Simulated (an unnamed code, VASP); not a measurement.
## HfTe2: VASP beside the unnamed code

Wanted: the spread between two codes on one cell, functional and k mesh. The cell is taken from a series of runs on this material, whose earlier steps may have relaxed, scaled, displaced or heated it; both programs get it as it stands.

Method: plane waves, with VASP 6.6.1 beside it; PBEsol, in the unnamed code.

### Step 1. Starting point

The cell holds 3 atoms: 1 Hf and 2 Te. Cell: a = 3.880 Å, b = 3.997 Å, c = 30.424 Å, α = 90.0°, β = 90.0°, γ = 119.0°. Vacuum lies along c.

Coordinates:

```xyz
3
Lattice="3.8803 0.0000 0.0000 -1.9401 3.4948 0.0000 0.0000 0.0000 30.4240" Properties=species:S:1:pos:R:3
Hf    0.0000    0.0000   10.0000
Te    0.0000    2.3051   11.7441
Te    1.9401    1.1898    8.2559
```

### Step 2. VASP: zone-centre phonons, PBEsol

Second derivatives magnify differences that forces hide, and they need a tight electronic threshold.

Lines of VASP's logs that name or quote its potential files are left out.

The input, INCAR:

```
SYSTEM = HfTe2
PREC = Accurate
ENCUT = 500
EDIFF = 1E-08
NELM = 120
ISMEAR = 1
SIGMA = 0.2
LREAL = .FALSE.
ALGO = Normal
GGA = PS
NBANDS = 17
LASPH = .TRUE.
LORBIT = 11
LWAVE = .FALSE.
LCHARG = .FALSE.
ISIF = 2
LDIPOL = .TRUE.
IDIPOL = 3
DIPOL = 0.5 0.5 0.329
LVHAR = .TRUE.
IBRION = 8
GGA_COMPAT = .FALSE.
NELMDL = -8
KPAR = 2
```

The input, POSCAR:

```
HfTe2
1.0
    3.8802843735      0.0000000000      0.0000000000
   -1.9401421868      3.4948418350      0.0000000000
    0.0000000000      0.0000000000     30.4240000000
Hf Te
1 2
Direct
    0.0000000000      0.0000000000      0.3286878780
    0.3297798212      0.6595596424      0.3860155392
    0.6702201788      0.3404403576      0.2713602168
```

The input, KPOINTS:

```
Automatic mesh
0
Gamma
12 12 1
0 0 0
```

Potentials, in the order of the species: Hf_pv and Te (PBE family, release 64).

Launch:

```sh
> mpirun -np 2 vasp_std
```

Numbers of over 12 decimals in the logs are rounded to 6 here.

Output:

```text
[banner, memory and clock lines left out]
running    2 mpi-ranks, on    1 nodes
 distrk:  each k-point on    1 cores,    2 groups
 distr:  one band on    1 cores,    1 groups

 POSCAR found type information on POSCAR HfTe
 POSCAR found :  2 types and       3 ions
|                                                                             |
|               ----> ADVICE to this user running VASP <----                  |
|                                                                             |
|     You enforced a specific xc type in the INCAR file but a different       |
|     [... a line on the potential file left out ...]
|     I HOPE YOU KNOW WHAT YOU ARE DOING!                                     |
|                                                                             |

 LDA part: xc-table for (Slater+PW92), standard interpolation
 POSCAR, INCAR and KPOINTS ok, starting setup
 FFT: planning ... GRIDC
 FFT: planning ... GRID_SOFT
 FFT: planning ... GRID
 WAVECAR not read
 entering main loop
       N       E                     dE             d eps       ncg     rms          rms(c)
DAV:   1     0.931573100635E+02    0.93157E+02   -0.84836E+03  1838   0.861E+02
DAV:   2    -0.111384958473E+02   -0.10430E+03   -0.10195E+03  1932   0.147E+02
DAV:   3    -0.206018275632E+02   -0.94633E+01   -0.94276E+01  2130   0.439E+01
DAV:   4    -0.208441147654E+02   -0.24229E+00   -0.24189E+00  2391   0.788E+00
DAV:   5    -0.208470625528E+02   -0.29478E-02   -0.29471E-02  2337   0.904E-01
DAV:   6    -0.208471351982E+02   -0.72645E-04   -0.72641E-04  2404   0.102E-01
DAV:   7    -0.208471365053E+02   -0.13071E-05   -0.13069E-05  2362   0.150E-02
DAV:   8    -0.208471365391E+02   -0.33835E-07   -0.34000E-07  2396   0.191E-03    0.433E+01
DAV:   9    -0.199625814893E+02    0.88456E+00   -0.28724E+00  1634   0.728E+00    0.308E+01
DAV:  10    -0.198976030109E+02    0.64978E-01   -0.15343E+00  1918   0.633E+00    0.943E+00
DAV:  11    -0.198407885460E+02    0.56814E-01   -0.24101E-01  1859   0.246E+00    0.940E-01
DAV:  12    -0.198381155460E+02    0.26730E-02   -0.28627E-02  2121   0.858E-01    0.626E-01
DAV:  13    -0.198378173538E+02    0.29819E-03   -0.41217E-03  1966   0.316E-01    0.250E-01
DAV:  14    -0.198377641803E+02    0.53174E-04   -0.27938E-04  2151   0.847E-02    0.115E-01
[...]
DAV:  23    -0.198384329323E+02   -0.53417E-05   -0.90730E-08  1823   0.837E-04    0.350E-04
DAV:  24    -0.198384389906E+02   -0.60583E-05   -0.24524E-07  1691   0.100E-03    0.521E-04
DAV:  25    -0.198384410188E+02   -0.20282E-05   -0.34837E-08  1773   0.464E-04    0.283E-04
DAV:  26    -0.198384418751E+02   -0.85635E-06   -0.99397E-09  1578   0.262E-04    0.306E-04
DAV:  27    -0.198384421006E+02   -0.22549E-06   -0.99337E-10  1574   0.129E-04    0.116E-04
DAV:  28    -0.198384421529E+02   -0.52268E-07    0.49208E-10  1592   0.505E-05    0.327E-05
DAV:  29    -0.198384421777E+02   -0.24776E-07    0.60399E-10  1310   0.302E-05    0.200E-05
DAV:  30    -0.198384421833E+02   -0.55998E-08    0.67813E-10  1219   0.143E-05
   1 F= -.19838442E+02 E0= -.19837807E+02  d E =-.190468E-02
 Linear response reoptimize wavefunctions to high precision
DAV:   1    -0.198384421855E+02   -0.21937E-08    0.69184E-10  1328   0.933E-06
DAV:   2    -0.198384421855E+02    0.19099E-10    0.69737E-10   923   0.372E-06
 Linear response DOF=           6
 Linear response progress:
  Degree of freedom:   1/  6
       N       E                     dE             d eps       ncg     rms          rms(c)
RMM:   1    -0.215293390604E+00   -0.21529E+00    0.47899E+00  1592   0.132E+01
RMM:   2    -0.224655350678E+00   -0.93620E-02   -0.39672E-02  2252   0.126E+00    0.435E-01
RMM:   3    -0.224249053825E+00    0.40630E-03   -0.22496E-03  3116   0.232E-01    0.127E-01
RMM:   4    -0.223944503805E+00    0.30455E-03   -0.19982E-04  3176   0.692E-02    0.111E-01
RMM:   5    -0.223600850838E+00    0.34365E-03   -0.46486E-05  2946   0.426E-02    0.963E-03
RMM:   6    -0.223568119413E+00    0.32731E-04   -0.55091E-06  3405   0.128E-02    0.291E-03
RMM:   7    -0.223575768213E+00   -0.76488E-05   -0.33853E-07  3102   0.426E-03    0.441E-03
[...]
RMM:   4    -0.225097310791E+00    0.29046E-03   -0.20228E-04  3227   0.706E-02    0.114E-01
RMM:   5    -0.224777564220E+00    0.31975E-03   -0.43137E-05  2980   0.402E-02    0.142E-02
RMM:   6    -0.224734101951E+00    0.43462E-04   -0.60424E-06  3453   0.129E-02    0.226E-03
RMM:   7    -0.224740711610E+00   -0.66097E-05   -0.14286E-06  3102   0.448E-03    0.347E-03
RMM:   8    -0.224741284318E+00   -0.57271E-06    0.37214E-07  3425   0.165E-03    0.275E-03
RMM:   9    -0.224740713555E+00    0.57076E-06    0.39771E-07  3374   0.672E-04    0.936E-04
RMM:  10    -0.224740120799E+00    0.59276E-06    0.22641E-06  3372   0.391E-04    0.630E-04
RMM:  11    -0.224740153814E+00   -0.33015E-07    0.10092E-06  3324   0.183E-04    0.646E-05
RMM:  12    -0.224740134083E+00    0.19731E-07    0.70994E-07  3465   0.103E-04    0.103E-04
RMM:  13    -0.224740063368E+00    0.70715E-07    0.35636E-07  3261   0.662E-05    0.141E-04
RMM:  14    -0.224740057269E+00    0.60987E-08    0.11663E-07  3451   0.393E-05    0.172E-05
RMM:  15    -0.224740015619E+00    0.41650E-07    0.55143E-08  3172   0.315E-05    0.254E-05
[...]
RMM:  13    -0.257054857891E+00   -0.77473E-05    0.96470E-07  2947   0.144E-03    0.119E-03
RMM:  14    -0.257052827277E+00    0.20306E-05    0.58534E-07  3219   0.892E-04    0.345E-04
[...]
RMM:  21    -0.257046963983E+00    0.51146E-07    0.14661E-08  3264   0.212E-05    0.565E-06
RMM:  22    -0.257047003554E+00   -0.39571E-07    0.11679E-08  3117   0.150E-05    0.770E-06
RMM:  23    -0.257047040653E+00   -0.37099E-07    0.58229E-09  3160   0.109E-05    0.244E-06
RMM:  24    -0.257047080217E+00   -0.39563E-07    0.16257E-09  2911   0.844E-06    0.110E-06
RMM:  25    -0.257047155409E+00   -0.75193E-07   -0.20413E-09  2851   0.866E-06    0.216E-06
RMM:  26    -0.257047168261E+00   -0.12851E-07    0.10850E-10  2316   0.712E-06    0.742E-07
RMM:  27    -0.257047178730E+00   -0.10469E-07   -0.30396E-09  2339   0.720E-06    0.376E-07
RMM:  28    -0.257047182918E+00   -0.41879E-08   -0.35395E-10  2114   0.676E-06    0.268E-07
 first order change of Fermi-energy   0.57859E-01
 force on displaced ion       1 direction 3 :  -0.000   0.548 -14.239
 Linear response progress:
  Degree of freedom:   4/  6
       N       E                     dE             d eps       ncg     rms          rms(c)
RMM:   1    -0.429480388205E-01   -0.42948E-01    0.47308E-02  6156   0.102E+00
RMM:   2    -0.436876894233E-01   -0.73965E-03   -0.22919E-03  4785   0.247E-01    0.278E-01
RMM:   3    -0.437897258106E-01   -0.10204E-03   -0.27783E-04  4426   0.903E-02    0.174E-01
RMM:   4    -0.439833291738E-01   -0.19360E-03   -0.90619E-05  4417   0.522E-02    0.120E-02
RMM:   5    -0.439701051723E-01    0.13224E-04   -0.57204E-06  4650   0.137E-02    0.695E-03
RMM:   6    -0.439572030252E-01    0.12902E-04   -0.91023E-07  4634   0.540E-03    0.305E-03
RMM:   7    -0.439564436585E-01    0.75937E-06   -0.80366E-08  4965   0.156E-03    0.212E-03
RMM:   8    -0.439550386901E-01    0.14050E-05   -0.79618E-09  4722   0.570E-04    0.561E-04
RMM:   9    -0.439554307784E-01   -0.39209E-06   -0.33447E-08  4881   0.198E-04    0.312E-04
RMM:  10    -0.439554638344E-01   -0.33056E-07    0.11314E-08  4888   0.793E-05    0.697E-05
RMM:  11    -0.439554441952E-01    0.19639E-07    0.12414E-08  5039   0.260E-05    0.267E-05
RMM:  12    -0.439554170860E-01    0.27109E-07    0.37239E-10  4629   0.132E-05    0.323E-06
RMM:  13    -0.439554156979E-01    0.13882E-08    0.30695E-09  4962   0.742E-06    0.118E-06
 first order change of Fermi-energy  -0.94643E-03
 force on displaced ion       2 direction 1 :  -3.238   0.002  -0.000
 Linear response progress:
  Degree of freedom:   5/  6
       N       E                     dE             d eps       ncg     rms          rms(c)
RMM:   1    -0.438140655553E-01   -0.43814E-01    0.50521E-02  3580   0.103E+00
RMM:   2    -0.445586559124E-01   -0.74459E-03   -0.24378E-03  2760   0.252E-01    0.289E-01
RMM:   3    -0.446578341949E-01   -0.99178E-04   -0.29471E-04  2548   0.939E-02    0.180E-01
RMM:   4    -0.448617401281E-01   -0.20391E-03   -0.97845E-05  2553   0.544E-02    0.131E-02
RMM:   5    -0.448490594333E-01    0.12681E-04   -0.61092E-06  2737   0.141E-02    0.713E-03
RMM:   6    -0.448355665329E-01    0.13493E-04   -0.99106E-07  2679   0.557E-03    0.309E-03
RMM:   7    -0.448343327901E-01    0.12337E-05   -0.88495E-08  2871   0.152E-03    0.226E-03
RMM:   8    -0.448333442728E-01    0.98852E-06   -0.34320E-08  2811   0.597E-04    0.716E-04
RMM:   9    -0.448333859966E-01   -0.41724E-07   -0.26283E-08  2849   0.194E-04    0.189E-04
RMM:  10    -0.448335427709E-01   -0.15677E-06    0.43169E-08  2767   0.919E-05    0.523E-05
RMM:  11    -0.448335074465E-01    0.35324E-07    0.25138E-08  2752   0.336E-05    0.332E-05
RMM:  12    -0.448334881314E-01    0.19315E-07    0.87890E-09  2695   0.169E-05    0.600E-06
RMM:  13    -0.448334726815E-01    0.15450E-07    0.31973E-09  2545   0.190E-05    0.810E-06
RMM:  14    -0.448334834337E-01   -0.10752E-07    0.52179E-09  2574   0.777E-06    0.443E-06
RMM:  15    -0.448334843916E-01   -0.95788E-09    0.15536E-08  2636   0.133E-05    0.373E-06
 first order change of Fermi-energy   0.51394E-01
 force on displaced ion       2 direction 2 :   0.000  -3.344   0.264
 Linear response progress:
  Degree of freedom:   6/  6
       N       E                     dE             d eps       ncg     rms          rms(c)
RMM:   1    -0.968203580355E-01   -0.96820E-01    0.65258E-03  3705   0.149E+00
RMM:   2    -0.738123619086E-01    0.23008E-01   -0.11218E-02  2925   0.492E-01    0.476E-01
RMM:   3    -0.710441280534E-01    0.27682E-02   -0.82184E-03  2705   0.304E-01    0.236E-01
RMM:   4    -0.707982046243E-01    0.24592E-03   -0.42107E-04  2320   0.947E-02    0.142E-01
RMM:   5    -0.709346264195E-01   -0.13642E-03   -0.78178E-05  2819   0.387E-02    0.242E-02
RMM:   6    -0.709961826441E-01   -0.61556E-04   -0.67557E-06  2791   0.104E-02    0.141E-02
RMM:   7    -0.710646491734E-01   -0.68467E-04   -0.29682E-06  2621   0.656E-03    0.246E-03
RMM:   8    -0.710821703793E-01   -0.17521E-04   -0.42311E-07  2666   0.239E-03    0.210E-03
RMM:   9    -0.711341141274E-01   -0.51944E-04   -0.14707E-06  2567   0.361E-03    0.107E-03
RMM:  10    -0.711420234150E-01   -0.79093E-05   -0.15701E-07  2692   0.117E-03    0.490E-04
RMM:  11    -0.711525107550E-01   -0.10487E-04   -0.56163E-07  2743   0.154E-03    0.278E-04
RMM:  12    -0.711534588639E-01   -0.94811E-06   -0.82218E-08  2703   0.639E-04    0.198E-04
RMM:  13    -0.711546548616E-01   -0.11960E-05   -0.14783E-07  2782   0.653E-04    0.119E-04
RMM:  14    -0.711541488669E-01    0.50599E-06   -0.23622E-08  2838   0.353E-04    0.632E-05
[...]
RMM:  18    -0.711517136201E-01    0.12447E-06    0.10650E-08  2664   0.256E-05    0.719E-06
RMM:  19    -0.711516132740E-01    0.10035E-06    0.58987E-09  2551   0.221E-05    0.383E-06
RMM:  20    -0.711516443903E-01   -0.31116E-07   -0.12389E-08  2589   0.144E-05    0.272E-06
RMM:  21    -0.711516945959E-01   -0.50206E-07   -0.18183E-08  2468   0.878E-06    0.154E-06
RMM:  22    -0.711517523773E-01   -0.57781E-07   -0.23695E-08  2392   0.733E-06    0.502E-07
RMM:  23    -0.711518171541E-01   -0.64777E-07   -0.26584E-08  2285   0.718E-06    0.559E-07
RMM:  24    -0.711518366951E-01   -0.19541E-07   -0.26630E-08  1959   0.625E-06    0.162E-07
RMM:  25    -0.711518363653E-01    0.32980E-09   -0.27958E-08  1825   0.616E-06    0.262E-07
 first order change of Fermi-energy   0.62217E-01
 force on displaced ion       2 direction 3 :  -0.000   0.281  -6.845
 Linear response finished
```

OUTCAR, selected parts (step 2):

```text
ion  position               nearest neighbor table
   1  0.000  0.000  0.329-   3 2.87   2 2.87   3 2.87   2 2.87   3 2.89   2 2.89
   2  0.330  0.660  0.386-   1 2.87   1 2.87   1 2.89
   3  0.670  0.340  0.271-   1 2.87   1 2.87   1 2.89

  LATTYP: Found a base centered orthorhombic cell.
 ALAT       =     3.8802843735
 B/A-ratio  =     1.8013328399
 C/A-ratio  =     7.8406624545

 Subroutine GETGRP returns: Found  4 space group operations
 (whereof  2 operations were pure point group operations)

The static configuration has the point symmetry C_1h.
 The point group associated with its full space group is C_2h.

 Found     43 irreducible k-points:

   k-points           NKPTS =     43   k-points in BZ     NKDIM =     43   number of bands    NBANDS=     17

   dimension x,y,z NGX =    28 NGY =   30 NGZ =  224
   dimension x,y,z NGXF=    56 NGYF=   60 NGZF=  448

   ENCUT  =  500.0 eV  36.75 Ry    6.06 a.u.   7.07  7.29 55.47*2*pi/ulx,y,z

   NELECT =      22.0000    total number of electrons

 k-points in reciprocal lattice and weights: Automatic mesh
   0.00000000  0.00000000  0.00000000       0.007
   0.08333333  0.00000000  0.00000000       0.028
   0.16666667 -0.00000000  0.00000000       0.028
   0.25000000 -0.00000000  0.00000000       0.028
   0.33333333  0.00000000  0.00000000       0.028
   0.41666667 -0.00000000  0.00000000       0.028
   0.50000000 -0.00000000  0.00000000       0.014
   0.00000000  0.08333333  0.00000000       0.014
   0.08333333  0.08333333  0.00000000       0.028
[...]
0.16666667  0.41666667  0.00000000       0.014
   0.00000000  0.50000000  0.00000000       0.007

 dipolmoment           0.000000      0.000000      0.000000 electrons x Angstroem

 average (electrostatic) potential at core
       1 -45.6403       2 -96.3202       3 -96.3202

  Total       -0.2597901     -1.4757276     -0.0565490      0.0000000      0.0018681     -0.0000000
  in kB       -1.0088483     -5.7307226     -0.2195979      0.0000000      0.0072544     -0.0000000
  external PRESSURE =      -2.3197229 kB  Pullay stress =       0.0000000 kB

  energy-cutoff  :      500.00
  volume of cell :      412.58
      direct lattice vectors                 reciprocal lattice vectors
     3.880284373  0.000000000  0.000000000     0.257713070  0.143067991  0.000000000
    -1.940142187  3.494841835  0.000000000     0.000000000  0.286135982  0.000000000
     0.000000000  0.000000000 30.424000000     0.000000000  0.000000000  0.032868788

 POSITION                                       TOTAL-FORCE (eV/Angst)
 -----------------------------------------------------------------------------------
      0.00000      0.00000     10.00000         0.000000      0.000000     -0.000000
     -0.00000      2.30506     11.74414        -0.000000      0.000474     -0.014164
      1.94014      1.18979      8.25586         0.000000     -0.000474      0.014164
 -----------------------------------------------------------------------------------
    total drift:                                0.000000     -0.000000      0.000002

 Eigenvectors and eigenvalues of the dynamical matrix
 ----------------------------------------------------

   1 f  =    5.366619 THz    33.719464 2PiTHz  179.011151 cm-1    22.194544 meV
             X         Y         Z           dx          dy          dz
      0.000000  0.000000 10.000000    -0.000000    0.050238   -0.823883
     -0.000000  2.305057 11.744137     0.000000   -0.029376    0.398100
      1.940142  1.189785  8.255863     0.000000   -0.029376    0.398100

   2 f  =    4.160011 THz    26.138123 2PiTHz  138.763046 cm-1    17.204417 meV
             X         Y         Z           dx          dy          dz
      0.000000  0.000000 10.000000    -0.000000   -0.000000   -0.000000
     -0.000000  2.305057 11.744137     0.000000   -0.042723    0.705815
      1.940142  1.189785  8.255863    -0.000000    0.042723   -0.705815

   3 f  =    3.045327 THz    19.134354 2PiTHz  101.581174 cm-1    12.594455 meV
             X         Y         Z           dx          dy          dz
      0.000000  0.000000 10.000000     0.000000    0.000000    0.000000
     -0.000000  2.305057 11.744137     0.707107   -0.000000   -0.000000
      1.940142  1.189785  8.255863    -0.707107    0.000000    0.000000

   4 f  =    3.032123 THz    19.051390 2PiTHz  101.140735 cm-1    12.539847 meV
             X         Y         Z           dx          dy          dz
      0.000000  0.000000 10.000000    -0.000000   -0.000000   -0.000000
     -0.000000  2.305057 11.744137    -0.000000   -0.705815   -0.042723
      1.940142  1.189785  8.255863     0.000000    0.705815    0.042723

   5 f  =    2.935992 THz    18.447382 2PiTHz   97.934154 cm-1    12.142282 meV
             X         Y         Z           dx          dy          dz
      0.000000  0.000000 10.000000     0.000000   -0.765025   -0.063969
     -0.000000  2.305057 11.744137    -0.000000    0.452860    0.015495
      1.940142  1.189785  8.255863    -0.000000    0.452860    0.015495

   6 f  =    2.761835 THz    17.353119 2PiTHz   92.124887 cm-1    11.422025 meV
             X         Y         Z           dx          dy          dz
      0.000000  0.000000 10.000000    -0.767859   -0.000000   -0.000000
     -0.000000  2.305057 11.744137     0.452986    0.000000    0.000000
      1.940142  1.189785  8.255863     0.452986    0.000000    0.000000

   7 f/i=    0.001174 THz     0.007379 2PiTHz    0.039175 cm-1     0.004857 meV
             X         Y         Z           dx          dy          dz
      0.000000  0.000000 10.000000    -0.000000   -0.641830   -0.002590
     -0.000000  2.305057 11.744137    -0.000000   -0.542235   -0.002194
      1.940142  1.189785  8.255863    -0.000000   -0.542235   -0.002194

   8 f/i=    0.003282 THz     0.020618 2PiTHz    0.109460 cm-1     0.013571 meV
             X         Y         Z           dx          dy          dz
      0.000000  0.000000 10.000000     0.640619   -0.000000   -0.000000
     -0.000000  2.305057 11.744137     0.542959   -0.000000   -0.000000
      1.940142  1.189785  8.255863     0.542959   -0.000000   -0.000000

   9 f/i=    0.526274 THz     3.306677 2PiTHz   17.554612 cm-1     2.176494 meV
             X         Y         Z           dx          dy          dz
      0.000000  0.000000 10.000000     0.000000   -0.016355    0.563133
     -0.000000  2.305057 11.744137     0.000000    0.005971    0.584184
      1.940142  1.189785  8.255863     0.000000    0.005971    0.584184

 ELASTIC MODULI CONTR FROM IONIC RELAXATION (kBar)
 Direction    XX          YY          ZZ          XY          YZ          ZX
 --------------------------------------------------------------------------------
 XX         -76.2191    -47.9574   -113.6498      0.0000     46.0679     -0.0000
 YY         -47.9574    -72.2297   -113.8500      0.0000    -33.2900      0.0000
 ZZ        -113.6498   -113.8500   -212.0918      0.0000      5.9914     -0.0000
 XY           0.0000      0.0000      0.0000    -19.2391      0.0000     44.0869
 YZ          46.0679    -33.2900      5.9914      0.0000   -120.0645      0.0000
 ZX          -0.0000      0.0000     -0.0000     44.0869      0.0000   -101.0266
 --------------------------------------------------------------------------------

 vacuum level on the upper side and lower side of the slab         2.224         2.224
```

Energies printed during the response cycles are not total energies of the cell. Harder data sets than Hf_pv exist (the GW ones), and pressures, volumes and forces can shift noticeably with them. The PAW data sets were made with PBE, which is usual practice but a small mismatch for other functionals.

### Correction: the dipole correction in a response run

The input of VASP's phonon run in step 2 combines linear response (IBRION = 8) with the dipole correction (LDIPOL). VASP doesn't warn of that, but in this version the combination can spoil the modes that move atoms along the normal. The modes show it: a free slab can be moved in any direction at no cost, so three of them must be zero, yet only two lie within 10 cm⁻¹ of zero.

The rerun leaves the dipole correction out. Changes to INCAR:

```diff
-LDIPOL = .TRUE.
-IDIPOL = 3
-DIPOL = 0.5 0.5 0.329
-LVHAR = .TRUE.
-KPAR = 2
+KPAR = 8
```

KPAR shares the k points among the ranks. The runs side by side:

| run | LDIPOL |
| --- | --- |
| first run | on |
| rerun | off |
| finite displacements | on |

The modes in cm⁻¹, with imaginary ones negative and each column sorted, so that a row need not be the same vibration throughout:

| no. | first run | rerun | finite displacements |
| --- | --- | --- | --- |
| 1 | -17.6 | -0.1 | -0.1 |
| 2 | -0.1 | -0.1 | -0.1 |
| 3 | 0.0 | 0.0 | 0.0 |
| 4 | 92.1 | 92.1 | 92.2 |
| 5 | 97.9 | 97.9 | 97.7 |
| 6 | 101.1 | 101.1 | 101.2 |
| 7 | 101.6 | 101.6 | 101.5 |
| 8 | 138.8 | 138.8 | 138.7 |
| 9 | 179.0 | 176.4 | 176.6 |

Finite displacements (IBRION = 6) are an independent check, and do work with the dipole correction. Row by row, the rerun and that check differ by at most 0.2 cm⁻¹. The first run was on 2 MPI ranks of AMD EPYC 9R45 (Zen 5), shared host. The new runs used another build of VASP 6.6.1, on 8 MPI ranks of AMD EPYC (Zen 4) in a virtual machine, shared host.

Row by row, the first run and the rerun differ most at no. 1 (-17.6 against -0.1 cm⁻¹). The new values replace the first ones. The other numbers above are still those of the first settings.

(Part 1 of 2 ends here.)

[Lines on the potential files, build, host, timing and source positions are cut from VASP's logs without a mark.]

[Logs are printed without paths, hosts, clocks, repeated set-up lines and the standing remarks that a program may print on its own settings, such as how far it seeks lower states.]

[Hosts, paths, dates, database ids (printed as entryN), source tags and the programs' standing remarks are cut or masked in the printed files.]

[VASP runs that did not converge can be left out without a line of their own.]
